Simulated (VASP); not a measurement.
# MgO in VASP: settings compared, part 2 of 2

VASP 6.6.1. Earlier steps stand in the parts before.

### Step 3. Single point, PBEsol (one atom moved)

Contents of INCAR:

```
ALGO = Normal
EDIFF = 1E-6
ENCUT = 520
GGA = PS
ISIF = 2
ISMEAR = 0
LASPH = True
LCHARG = False
LREAL = False
LWAVE = False
NBANDS = 16
NELM = 80
PREC = Accurate
SIGMA = 0.02
```

Contents of KPOINTS:

```
k-points
0
Gamma
  9 9 6
```

Contents of POSCAR:

```
MgO
1.0
    3.4863778627      0.0000000000      0.0000000000
   -1.7431889314      3.0192917963      0.0000000000
    0.0000000000      0.0000000000      4.1780412200
Mg O
2 2
Direct
    0.6924814278      0.3333333300      0.7500000000
    0.3333333300      0.6666666700      0.2500000000
    0.6666666700      0.3333333300      0.2500000000
    0.3333333300      0.6666666700      0.7500000000
```

Potentials or basis: VASP PAW PBE potentials, release 64 (Mg, O).

Run with:

```bash
cat potpaw_PBE.64/Mg/POTCAR potpaw_PBE.64/O/POTCAR > POTCAR
mpirun -np 1 vasp_std > vasp.out
```

Wall time 52 s (1 thread of Intel Xeon Platinum 8488C (Sapphire Rapids), shared host); peak memory 0.24 GiB.

The run converged. Its results:

| Quantity | Value |
| --- | --- |
| Free energy | -24.7162 eV |
| Pressure | 1.1 GPa |
| Largest force | 0.953 eV/Å |
| Band gap on the k mesh | 3.31 eV, direct |

Forces on the atoms (eV/Å):
```
Mg  -0.943 -0.138  0.000
Mg   0.130  0.014  0.000
O    0.147  0.000  0.000
O    0.666  0.123  0.000
```

Stress tensor (GPa, compression positive):
```
1.38 2.68 0.00
2.68 0.97 0.00
0.00 0.00 0.91
```

Levels at points of the mesh, in eV from the valence-band top:
| k point | band 4 | band 5 | band 6 | band 7 | band 8 | band 9 | band 10 | band 11 | band 12 | band 13 |
| --- | --- | --- | --- | --- | --- | --- | --- | --- | --- | --- |
| (0.00, 0.00, 0.00) | -1.79 | -1.71 | -0.85 | -0.77 | 0.00 | 3.31 | 9.37 | 12.10 | 12.39 | 12.45 |
| (0.00, 0.00, 0.50) | -2.46 | -1.38 | -1.30 | -1.30 | -1.22 | 6.35 | 6.35 | 12.74 | 12.75 | 12.79 |

Caveat: the cell differs from its parent crystal (one atom moved); the PAW data sets were made with another functional, which shifts forces and pressure a little.

### Step 4. Single point, LDA (functional LDA, strained)

Contents of INCAR:

```
SYSTEM = MgO
PREC = Accurate
ENCUT = 600
EDIFF = 1E-6
ISMEAR = 0
SIGMA = 0.02
LREAL = .False.
LASPH = .True.
NELM = 120
ALGO = Normal
ISIF = 2
LWAVE = .False.
LCHARG = .True.
GGA = CA
LELF = .True.
LVHAR = .True.
NBANDS = 24
GGA_COMPAT = .False.
```

Contents of KPOINTS:

```
Automatic mesh
0
Gamma
  9 9 6
  0 0 0
```

Contents of POSCAR:

```
MgO
1.0
    3.5182084926      0.0000000000      0.0000000000
   -1.7591042463      3.0468579304      0.0000000000
    0.0000000000      0.0000000000      4.2161867363
Mg O
2 2
Direct
    0.6666666700      0.3333333300      0.7500000000
    0.3333333300      0.6666666700      0.2500000000
    0.6666666700      0.3333333300      0.2500000000
    0.3333333300      0.6666666700      0.7500000000
```

Potentials or basis: VASP PAW LDA potentials, release 64 (Mg_sv, O).

Run with:

```bash
cat potpaw_LDA.64/Mg_sv/POTCAR potpaw_LDA.64/O/POTCAR > POTCAR
mpirun -np 1 vasp_std > vasp.out
```

OUTCAR:

```text
SYSTEM = MgO
   PREC = Accurate
   ENCUT = 600
   EDIFF = 1E-6
   ISMEAR = 0
   LREAL = .False.
   LASPH = .True.
   NELM = 120
   ISIF = 2
   GGA = CA

 ion  position               nearest neighbor table
   1  0.667  0.333  0.750-   4 2.03   4 2.03   4 2.03   3 2.11   3 2.11
   2  0.333  0.667  0.250-   3 2.03   3 2.03   3 2.03   4 2.11   4 2.11
   3  0.667  0.333  0.250-   2 2.03   2 2.03   2 2.03   1 2.11   1 2.11
   4  0.333  0.667  0.750-   1 2.03   1 2.03   1 2.03   2 2.11   2 2.11

  LATTYP: Found a hexagonal cell.
 ALAT       =     3.5182084926
 C/A-ratio  =     1.1983902447

[... 840 lines left out ...]

 [... further k-points ...]
[... 5 lines left out ...]
  --------------------------------------------------------------------------------------
  -------------------------------------------------------------------------------------
  Total       -1.9366404     -1.9366404     -2.0666172     -0.0000000     -0.0000000      0.0000000
  in kB      -68.6540187    -68.6540187    -73.2617035     -0.0000000     -0.0000000      0.0000000
  external PRESSURE =     -70.1899137 kB  Pullay stress =       0.0000000 kB

 VOLUME and BASIS-vectors are now :
 -----------------------------------------------------------------------------
  energy-cutoff  :      600.00
  volume of cell :       45.20
      direct lattice vectors                 reciprocal lattice vectors
     3.518208493  0.000000000  0.000000000     0.284235571  0.164103483  0.000000000
    -1.759104246  3.046857930  0.000000000     0.000000000  0.328206967  0.000000000
     0.000000000  0.000000000  4.216186736     0.000000000  0.000000000  0.237181146

 POSITION                                       TOTAL-FORCE (eV/Angst)
 -----------------------------------------------------------------------------------
      1.75910      1.01562      3.16214         0.000000      0.000000      0.000000
     -0.00000      2.03124      1.05405        -0.000000     -0.000000      0.000000
      1.75910      1.01562      1.05405         0.000000     -0.000000      0.000000
     -0.00000      2.03124      3.16214         0.000000      0.000000      0.000000
 -----------------------------------------------------------------------------------
    total drift:                               -0.000005      0.000003     -0.000000

  FREE ENERGIE OF THE ION-ELECTRON SYSTEM (eV)
  ---------------------------------------------------
  free  energy   TOTEN  =       -26.1291475321 eV

  energy  without entropy=      -26.1291475321  energy(sigma->0) =      -26.12914753
```

Wall time 35 s (1 thread of AMD EPYC 9R14 (Zen 4), shared host); peak memory 0.15 GiB.

What came out:

```
Free energy            : -26.1291 eV
Pressure               : -7.0 GPa
Band gap on the k mesh : 3.21 eV, direct
```

Caveat: the cell differs from its parent crystal (functional LDA, strained); the cutoff is under 1.25 times the usual one of these potentials, so pressure, stress and relaxed cells hold a basis-set (Pulay) error.

### Step 5. Overview

| level | potentials or basis | cell | cutoff (eV) | second run | gap on the mesh (eV) | pressure (GPa) |
| --- | --- | --- | --- | --- | --- | --- |
| PBEsol | VASP PAW PBE potentials, release 64 (Mg, O) | a = 3.559, b = 3.559, c = 4.515 Å, angles 90.0, 90.0, 120.0°, 4 atoms | 520 | - | 2.65 | -11.5 |
| PBEsol | VASP PAW PBE potentials, release 64 (Mg, O) | a = 3.486, b = 3.486, c = 4.178 Å, angles 90.0, 90.0, 120.0°, 4 atoms | 520 | - | 3.31 | 1.1 |
| LDA | VASP PAW LDA potentials, release 64 (Mg_sv, O) | a = 3.518, b = 3.518, c = 4.216 Å, angles 90.0, 90.0, 120.0°, 4 atoms | 600 | valence_matched | 3.21 | -7.0 |

Alike in all rows: task single point; no spin polarisation; k mesh 9 × 9 × 6; smearing gaussian 0.02 eV.

Caveats: the PAW data sets were made with another functional, which shifts forces and pressure a little (some runs); the cutoff is under 1.25 times the usual one of these potentials, so pressure, stress and relaxed cells hold a basis-set (Pulay) error (some runs).

Total energies depend on the potentials used, so only differences within one code and one set of settings carry meaning.

Refining the calculation:

There is a fault in the input of one of the VASP runs behind these results (MgO, LDA, 9×9×6 mesh, Mg_sv). ENCUT = 600 eV leaves little margin over the default cutoff (ENMAX) of the Mg_sv potential. An incomplete basis shows most in the stress, where it acts as a false pressure (Pulay stress), and so also in a relaxed cell. The usual choice for stresses is about 1.3 times the largest ENMAX.

So the calculation was run again with this line in the INCAR, and nothing else changed:

```
ENCUT = 650
```

|  | first run | second run |
| --- | --- | --- |
| pressure (GPa) | -7.02 | -7.32 |
| gap on the k mesh (eV) | 3.21 | 3.21 |

With the change the pressure falls by 0.30 GPa. As far as this setting goes, the second run's values are the better ones. The other settings and the input cell are as before, and weren't tested.

Both runs used VASP 6.6.1, the later one in a build with local bug fixes that don't change this comparison. The second took 31 s on one core of an Intel Xeon 6975P-C, on a shared host.
